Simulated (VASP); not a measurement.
# MgO (P-6m2) in VASP: further runs

The runs below take MgO through single point, with LDA.

Program: VASP 6.6.1. These are calculated values, not measurements. Logs are shortened: lines on timing, memory, paths and dates and some standing lists are left out, and cuts for length are marked.

### 1 The cell of the first run

It takes space group P-6m2 (No. 187, hexagonal). The conventional cell has a = 2.982 Å, b = 2.982 Å, c = 2.599 Å, α = 90.00°, β = 90.00°, γ = 120.00°. Mg (site symmetry -6m2) has 6 O at 2.16 Å and 2 Mg at 2.60 Å within 2.9 Å. Within 2.9 Å of O (site symmetry -6m2) lie 6 Mg at 2.16 Å and 2 O at 2.60 Å.

### 2 Single point, LDA (strain +0.015 along x and y, -0.030 along z)

File INCAR:

```
PREC = Accurate ; ENCUT = 600
EDIFF = 1E-6 ; ISMEAR = 0
SIGMA = 0.05 ; LREAL = F
LASPH = T ; NELM = 120
ALGO = Normal ; ISIF = 2
LWAVE = F ; LCHARG = F
GGA = CA ; NBANDS = 15
GGA_COMPAT = F
```

File KPOINTS:

```
regular mesh
0
Gamma
  9 9 8
```

File POSCAR:

```
MgO
1.0
    2.9820912170      0.0000000000      0.0000000000
   -1.4910456085      2.5825667503      0.0000000000
    0.0000000000      0.0000000000      2.5992896000
Mg O
1 1
Direct
    0.0000000000      0.0000000000      0.0000000000
    0.3333333333      0.6666666667      0.5000000000
```

Potentials or basis: VASP PAW LDA potentials, release 64 (Mg_sv, O).

The run is started by

```sh
$ cat potpaw_LDA.64/Mg_sv/POTCAR potpaw_LDA.64/O/POTCAR > POTCAR
$ mpirun -np 1 vasp_std > vasp.out
```

OUTCAR:

```text
PREC = Accurate
   ENCUT = 600
   EDIFF = 1E-6
   ISMEAR = 0
   LREAL = F
   LASPH = T
   NELM = 120
   ISIF = 2
   GGA = CA

 ion  position               nearest neighbor table
   1  0.000  0.000  0.000-
   2  0.333  0.667  0.500-

  LATTYP: Found a hexagonal cell.
 ALAT       =     2.9820912170
 C/A-ratio  =     0.8716331631

  Lattice vectors:

 A1 = (   2.9820912170,   0.0000000000,   0.0000000000)
 A2 = (  -1.4910456085,   2.5825667503,   0.0000000000)
 A3 = (   0.0000000000,   0.0000000000,   2.5992896000)

Analysis of symmetry for initial positions (statically):
=====================================================================
 Subroutine PRICEL returns:
 Original cell was already a primitive cell.

 Routine SETGRP: Setting up the symmetry group for a
 hexagonal supercell.

 Subroutine GETGRP returns: Found 12 space group operations
 (whereof 12 operations were pure point group operations)
 out of a pool of 24 trial point group operations.

The static configuration has the point symmetry D_3h.

Analysis of symmetry for dynamics (positions and initial velocities):
=====================================================================
 Subroutine PRICEL returns:
 Original cell was already a primitive cell.

 Routine SETGRP: Setting up the symmetry group for a
 hexagonal supercell.

 Subroutine GETGRP returns: Found 12 space group operations
 (whereof 12 operations were pure point group operations)
 out of a pool of 24 trial point group operations.

The dynamic configuration has the point symmetry D_3h.

 Subroutine INISYM returns: Found 12 space group operations
 (whereof 12 operations are pure point group operations),
 and found     1 'primitive' translations

----------------------------------------------------------------------------------------

                                     Primitive cell

  volume of cell :      20.0183

  direct lattice vectors                    reciprocal lattice vectors
     2.982091217  0.000000000  0.000000000     0.335335148  0.193605838  0.000000000
    -1.491045608  2.582566750  0.000000000     0.000000000  0.387211676  0.000000000
     0.000000000  0.000000000  2.599289600     0.000000000  0.000000000  0.384720502

  length of vectors
     2.982091217  2.982091217  2.599289600     0.387211676  0.387211676  0.384720502

  position of ions in fractional coordinates (direct lattice)
     0.000000000  0.000000000  0.000000000
     0.333333333  0.666666667  0.500000000
[... 87 lines left out ...]
   PSTRESS=    0.0 pullay stress
   NELECT =      16.0000    total number of electrons
   NUPDOWN=      -1.0000    fix difference up-down
   EMIN   =  10.00;   EMAX   =-10.00  energy-range for DOS
   EFERMI =   0.00;   METHOD = LEGACY
   ISMEAR =     0;   SIGMA  =   0.05  broadening in eV -4-tet -1-fermi 0-gaus
   EFERMI_NEDOS =   21; number of points for ismear=-14 and -15
   IALGO  =     38    algorithm
   IMIX   =      4    mixing-type and parameters
     AMIX     =   0.40;   BMIX     =  1.00
     AMIX_MAG =   1.60;   BMIX_MAG =  1.00
  volume/ion in A,a.u.               =      10.01        67.55
  Fermi-wavevector in a.u.,A,eV,Ry     =   1.519285  2.871031 31.405313  2.308225
  Thomas-Fermi vector in A             =   2.628291
   LORBIT       =      0    0 simple, 1 ext, 2 COOP (PROOUT), +10 PAW based schemes
   GGA     = CA    functional components
   LHFCALC =     F    Hartree Fock is set to
   AEXX    =    0.0000 exact exchange contribution
   IVDW    =     0    specifies the selected vdW correction
   LEPSILON=     F    determine dielectric tensor
   LRPA    =     F    only Hartree local field effects (RPA)
 non-spin polarized calculation
 Gauss-broadening in eV      SIGMA  =   0.05
  energy-cutoff  :      600.00
  volume of cell :       20.02
 maximum number of plane-waves:       696
 NGX is ok and might be reduce to    24
   NGX = 11   NGY = 11   NGZ = 11

 number of electron      16.0000002 magnetization

 Free energy of the ion-electron system (eV)
  ---------------------------------------------------
  ext. energy  EPLUGINS =         0.00000000
  ---------------------------------------------------
  free energy    TOTEN  =       -12.47235727 eV

  energy without entropy =      -12.47235727  energy(sigma->0) =      -12.47235727

 E-fermi :   3.4473     XC(G=0): -11.5421

 val. band max:        3.0647229455   @ k =   0.3333   0.3333   0.0000
 cond. band min:       5.7216868825   @ k =   0.0000   0.0000   0.0000
 fundamental gap:      2.6569639370
 Fermi energy:         3.4473293302

 k-point     1 :       0.0000    0.0000    0.0000
  band No.  band energies     occupation
      1     -69.6507      2.00000
      2     -37.1219      2.00000
      3     -37.1219      2.00000
      4     -37.0803      2.00000
      5     -14.4578      2.00000
      6       1.8821      2.00000
      7       1.8821      2.00000
      8       2.7420      2.00000
      9       5.7217      0.00000
     10      14.6263      0.00000
     11      17.3923      0.00000
     12      17.3923      0.00000
     13      22.0891      0.00000
     14      24.2779      0.00000
[... 401 lines left out ...]
      2     -37.1678      2.00000
      3     -37.1609      2.00000
      4     -37.0948      2.00000
      5     -13.1840      2.00000
      6      -0.9794      2.00000
      7      -0.9362      2.00000
      8       2.3657      2.00000
      9      10.8468      0.00000
     10      13.4906      0.00000
     11      15.4018      0.00000
     12      19.8576      0.00000
     13      20.7139      0.00000
     14      23.4172      0.00000
     15      27.2318      0.00000

 [... further k-points ...]

------------------------ aborting loop because EDIFF is reached ----------------------------------------

  FORCE on cell =-STRESS in cart. coord.  units (eV):
  Direction    XX          YY          ZZ          XY          YZ          ZX
  --------------------------------------------------------------------------------------
  -------------------------------------------------------------------------------------
  Total       -1.9413237     -1.9413237      0.9080561      0.0000000      0.0000000      0.0000000
  in kB     -155.3750883   -155.3750883     72.6768512      0.0000000      0.0000000      0.0000000
  external PRESSURE =     -79.3577751 kB  Pullay stress =       0.0000000 kB

 VOLUME and BASIS-vectors are now :
 -----------------------------------------------------------------------------
  energy-cutoff  :      600.00
  volume of cell :       20.02
      direct lattice vectors                 reciprocal lattice vectors
     2.982091217  0.000000000  0.000000000     0.335335148  0.193605838  0.000000000
    -1.491045608  2.582566750  0.000000000     0.000000000  0.387211676  0.000000000
     0.000000000  0.000000000  2.599289600     0.000000000  0.000000000  0.384720502

 POSITION                                       TOTAL-FORCE (eV/Angst)
 -----------------------------------------------------------------------------------
      0.00000      0.00000      0.00000        -0.000000      0.000000      0.000000
     -0.00000      1.72171      1.29964         0.000000      0.000000      0.000000
 -----------------------------------------------------------------------------------
    total drift:                                0.000000     -0.000000     -0.000000

  FREE ENERGIE OF THE ION-ELECTRON SYSTEM (eV)
  ---------------------------------------------------
  free  energy   TOTEN  =       -12.4723572682 eV

  energy  without entropy=      -12.4723572682  energy(sigma->0) =      -12.47235727
```

Wall time 12 s (1 thread of Intel Xeon 6975P-C (Granite Rapids), shared host); peak memory 0.13 GiB.

Results:

- Free energy: -12.4724 eV
- Pressure: -7.9 GPa
- Band gap on the k mesh: 2.66 eV, indirect (least direct gap 2.98 eV)

Levels at points of the mesh, in eV from the valence-band top:
| k point | band 4 | band 5 | band 6 | band 7 | band 8 | band 9 | band 10 | band 11 | band 12 | band 13 |
| --- | --- | --- | --- | --- | --- | --- | --- | --- | --- | --- |
| (0.00, 0.00, 0.00) | -40.15 | -17.52 | -1.18 | -1.18 | -0.32 | 2.66 | 11.56 | 14.33 | 14.33 | 19.02 |
| (0.00, 0.00, 0.50) | -40.17 | -16.22 | -5.63 | -0.56 | -0.56 | 7.56 | 8.84 | 16.83 | 16.83 | 17.40 |

Caveat: the cell differs from its parent crystal (strain +0.015 along x and y, -0.030 along z); the cutoff is under 1.25 times the usual one of these potentials, so pressure, stress and relaxed cells hold a basis-set (Pulay) error. A k mesh can miss the band edges.

### 3 Single point, LDA (strain -0.030 along x and y, -0.015 along z)

File INCAR:

```
PREC = Accurate
ENCUT = 600
EDIFF = 1E-6
ISMEAR = 0
SIGMA = 0.05
LREAL = F
LASPH = T
NELM = 120
ALGO = Normal
ISIF = 2
LWAVE = F
LCHARG = F
NBANDS = 15
GGA_COMPAT = F
```

File KPOINTS:

```
Automatic mesh
0
Gamma
  9 9 8
```

File POSCAR:

```
MgO
1.0
    2.8498802763      0.0000000000      0.0000000000
   -1.4249401382      2.4680687170      0.0000000000
    0.0000000000      0.0000000000      2.6394848000
Mg O
1 1
Direct
    0.0000000000      0.0000000000      0.0000000000
    0.3333333333      0.6666666667      0.5000000000
```

Potentials or basis: VASP PAW LDA potentials, release 64 (Mg_sv, O).

The run is started by

```sh
$ cat potpaw_LDA.64/Mg_sv/POTCAR potpaw_LDA.64/O/POTCAR > POTCAR
$ mpirun -np 1 vasp_std > vasp.out
```

Run time: 7.4 s. Hardware: 1 thread of Intel Xeon Platinum 8375C at 2.90GHz (Ice Lake), shared host; peak memory 0.13 GiB.

Results (log left out):

| Property | Result |
| --- | --- |
| Free energy | -12.5396 eV |
| Pressure | 1.3 GPa |
| Band gap on the k mesh | 3.58 eV, indirect (least direct gap 4.09 eV) |

Stress tensor (GPa, compression positive):
```
 3.68  0.00  0.00
 0.00  3.68  0.00
 0.00  0.00 -3.52
```

Levels at points of the mesh, in eV from the valence-band top:
| k point | band 5 | band 6 | band 7 | band 8 | band 9 | band 10 | band 11 | band 12 |
| --- | --- | --- | --- | --- | --- | --- | --- | --- |
| (0.00, 0.00, 0.00) | -17.51 | -0.52 | -0.52 | -0.52 | 3.58 | 11.84 | 16.20 | 16.20 |
| (0.00, 0.00, 0.50) | -16.23 | -5.78 | 0.00 | 0.00 | 8.98 | 9.46 | 17.95 | 17.95 |

Caveat: the cell differs from its parent crystal (strain -0.030 along x and y, -0.015 along z); the cutoff is under 1.25 times the usual one of these potentials, so pressure, stress and relaxed cells hold a basis-set (Pulay) error.

Follow-up:

There is a fault in the input of the VASP runs behind these results. With these potentials the plane-wave cutoff is too low for an accurate stress. An incomplete basis shows most in the stress, where it acts as a false pressure (Pulay stress), and so also in a relaxed cell. The usual choice for stresses is about 1.3 times the largest ENMAX.

The runs in the next table were repeated with the change shown and all else as before.

| run | change | quantity | first run | second run |
| --- | --- | --- | --- | --- |
| MgO, LDA, 9×9×8 mesh, Mg_sv, input cell of 9.28 Å³ per atom | ENCUT 600 → 650 | pressure (GPa) | 1.28 | 0.92 |
| MgO, LDA, 9×9×8 mesh, Mg_sv, input cell of 10.01 Å³ per atom | ENCUT 600 → 650 | pressure (GPa) | -7.94 | -8.27 |

As far as this setting goes, the second runs' values are the better ones. The other settings and the input cells are as before, and weren't tested. What the text above works out from the first values needs another look.

All runs used VASP 6.6.1, the later ones in a build with local bug fixes that don't change this comparison. The second runs took 7.3 s to 12 s each on one core of an Intel Xeon, on a shared host.
